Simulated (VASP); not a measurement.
# How thick must a slab of Ru(0001) be?, part 4 of 7

How many layers does a slab of Ru(0001) need before surface energy, work function and relaxation settle?

VASP 6.6.1; PBE; plane waves and PAW (Ru).

So far. Step 8 (Surface relaxation, layers 6): The run ended after 12 ionic steps, 0.078 eV below its first step, once the forces on the free atoms met EDIFFG = -0.01. Step 9 (The vacuum level, layers 6): The vacuum level lies 5.01 eV above the Fermi level at the upper face; both faces agree, as the slab has next to no dipole.

## (10) Surface relaxation, layers 7

System of this step: Ru(0001). The cell holds 7 atoms: 7 Ru. Its edges and angles: a = 2.717 Å, b = 2.717 Å, c = 27.824 Å, α = 90.0°, β = 90.0°, γ = 60.0°. It derives from Ru. 7 layers of hcp Ru, cut at this functional's lattice. Vacuum lies along c.

Input file INCAR:

```
SYSTEM = Ru
PREC = Normal
ENCUT = 320
EDIFF = 1E-06
NELM = 120
ISMEAR = 1
SIGMA = 0.15
LREAL = .FALSE.
ALGO = Fast
GGA = PE
NBANDS = 35
LASPH = .TRUE.
LORBIT = 11
LWAVE = .FALSE.
LCHARG = .FALSE.
KPAR = 4
IBRION = 2
NSW = 50
ISIF = 2
EDIFFG = -0.01
POTIM = 0.4
MAXMIX = 40
```

Input file POSCAR:

```
Ru
1.0
    2.7165857857      0.0000000000      0.0000000000
    1.3582928928      2.3526323020      0.0000000000
    0.0000000000      0.0000000000     27.8235263826
Ru
7
Direct
    0.0000000000      0.0000000000      0.2695560500
    0.6666666700      0.6666666700      0.3463707000
    0.0000000000      0.0000000000      0.4231853500
    0.6666666700      0.6666666700      0.5000000000
    0.0000000000      0.0000000000      0.5768146500
    0.6666666700      0.6666666700      0.6536293000
    0.0000000000      0.0000000000      0.7304439500
```

Input file KPOINTS:

```
Automatic mesh
0
Gamma
15 15 1
0 0 0
```

The projector-augmented-wave data sets are Ru (PBE family, release 64).

Run with:

```
$ mpirun -np 4 vasp_std
```

The log of the run:

```text
[banner, memory and clock lines left out]
running    4 mpi-ranks, on    1 nodes
[...]
LDA part: xc-table for (Slater+PW92), standard interpolation
 POSCAR, INCAR and KPOINTS ok, starting setup
[...]
entering main loop
       N       E                     dE             d eps       ncg     rms          rms(c)
DAV:   1     0.260155611638E+03    0.26016E+03   -0.19876E+04  1898   0.969E+02
DAV:   2    -0.462751690550E+02   -0.30643E+03   -0.29164E+03  2184   0.250E+02
DAV:   3    -0.663315381851E+02   -0.20056E+02   -0.18924E+02  2839   0.547E+01
DAV:   4    -0.673898328937E+02   -0.10583E+01   -0.10052E+01  2432   0.115E+01
[...]
RMM:  29    -0.626275895621E+02   -0.22928E-05    0.33074E-07   795   0.178E-03    0.129E-03
RMM:  30    -0.626275911322E+02   -0.15701E-05    0.18181E-07   803   0.164E-03    0.743E-04
RMM:  31    -0.626275915208E+02   -0.38860E-06    0.35748E-07   591   0.127E-03
 [... a notice as in an earlier step ...]

   1 F= -.62627592E+02 E0= -.62624770E+02  d E =-.626276E+02
[... from here on, the cycles between the ionic steps are left out ...]
   2 F= -.62688043E+02 E0= -.62685678E+02  d E =-.604517E-01
   3 F= -.62695094E+02 E0= -.62693198E+02  d E =-.675025E-01
   4 F= -.62696895E+02 E0= -.62694787E+02  d E =-.180116E-02
   5 F= -.62697330E+02 E0= -.62695073E+02  d E =-.223617E-02
   6 F= -.62697334E+02 E0= -.62695066E+02  d E =-.223957E-02
   7 F= -.62697627E+02 E0= -.62695354E+02  d E =-.293625E-03
   8 F= -.62698267E+02 E0= -.62695979E+02  d E =-.933806E-03
   9 F= -.62698503E+02 E0= -.62696210E+02  d E =-.116918E-02
  10 F= -.62698581E+02 E0= -.62696289E+02  d E =-.124732E-02
  11 F= -.62698545E+02 E0= -.62696126E+02  d E =0.355679E-04
  12 F= -.62698648E+02 E0= -.62696297E+02  d E =-.674677E-04
[...]
reached required accuracy - stopping structural energy minimisation
```

Wall time 2.8 min (4 MPI ranks of AMD EPYC 7R43, shared host); peak memory 0.65 GiB; 11 min of CPU time.

OUTCAR, selected parts (step 10):

```text
  Total       -3.2676838     -3.2676838     -0.3324896      0.0000000     -0.0000000      0.0000000
  in kB      -29.4415694    -29.4415694     -2.9957044      0.0000000     -0.0000000      0.0000000
  external PRESSURE =     -20.6262811 kB  Pullay stress =       0.0000000 kB

 POSITION                                       TOTAL-FORCE (eV/Angst)
 -----------------------------------------------------------------------------------
      0.00000      0.00000      7.56571         0.000000     -0.000000      0.000949
      2.71659      1.56842      9.61824         0.000000      0.000000      0.000017
      0.00000      0.00000     11.76122        -0.000000      0.000000      0.004338
      2.71659      1.56842     13.91176        -0.000000      0.000000      0.000000
      0.00000      0.00000     16.06231        -0.000000      0.000000     -0.004338
      2.71659      1.56842     18.20528        -0.000000      0.000000     -0.000017
      0.00000      0.00000     20.25781         0.000000     -0.000000     -0.000949
 -----------------------------------------------------------------------------------
    total drift:                               -0.000001     -0.000001      0.000000

  FREE ENERGIE OF THE ION-ELECTRON SYSTEM (eV)
  ---------------------------------------------------
  free  energy   TOTEN  =       -62.6986483317 eV

  energy  without entropy=      -62.6915945112  energy(sigma->0) =      -62.69629706

[... 1 part as in an earlier step ...]

[... 3 further parts left out ...]
[key lines of the parts left out:]
E-fermi :   4.4372
```

Step by step:

```csv
step,energy less that of the first step (eV),largest force (eV/Å)
1,0.0000,0.7752
2,-0.0605,0.3077
3,-0.0675,0.1251
4,-0.0693,0.0572
5,-0.0697,0.0373
6,-0.0697,0.0374
7,-0.0700,0.0310
8,-0.0707,0.0253
9,-0.0709,0.0410
10,-0.0710,0.0282
11,-0.0710,0.0382
12,-0.0711,0.0043
```

The atoms that moved most (Å):

```
atom     dx     dy      dz  length
 Ru1  0.000  0.000   0.066   0.066
 Ru7  0.000  0.000  -0.066   0.066
 Ru6  0.000  0.000   0.019   0.019
 Ru2  0.000  0.000  -0.019   0.019
 Ru3  0.000  0.000  -0.013   0.013
 Ru5  0.000  0.000   0.013   0.013
```

Final coordinates:

```xyz
7
Lattice="2.7166 0.0000 0.0000 1.3583 2.3526 0.0000 0.0000 0.0000 27.8235" Properties=species:S:1:pos:R:3
Ru    0.0000    0.0000    7.5657
Ru    2.7166    1.5684    9.6182
Ru    0.0000    0.0000   11.7612
Ru    2.7166    1.5684   13.9118
Ru    0.0000    0.0000   16.0623
Ru    2.7166    1.5684   18.2053
Ru    0.0000    0.0000   20.2578
```

The run ended after 12 ionic steps, 0.071 eV below its first step, once the forces on the free atoms met EDIFFG = -0.01.

The program warns that the highest band is occupied in this run, so too few bands may distort its numbers.

(Continued.)

[Lines on the potential files, build, host, timing and source positions are cut from VASP's logs without a mark.]

[Logs are printed without paths, hosts, clocks, repeated set-up lines and the standing remarks that a program may print on its own settings, such as how far it seeks lower states.]

[Hosts, paths, dates, database ids (printed as entryN), source tags and the programs' standing remarks are cut or masked in the printed files.]

[Runs that stopped without an error message from VASP are left out.]

[In band tables of VASP the shares of atoms and orbitals are scaled to a sum of 1 inside the atoms' spheres.]
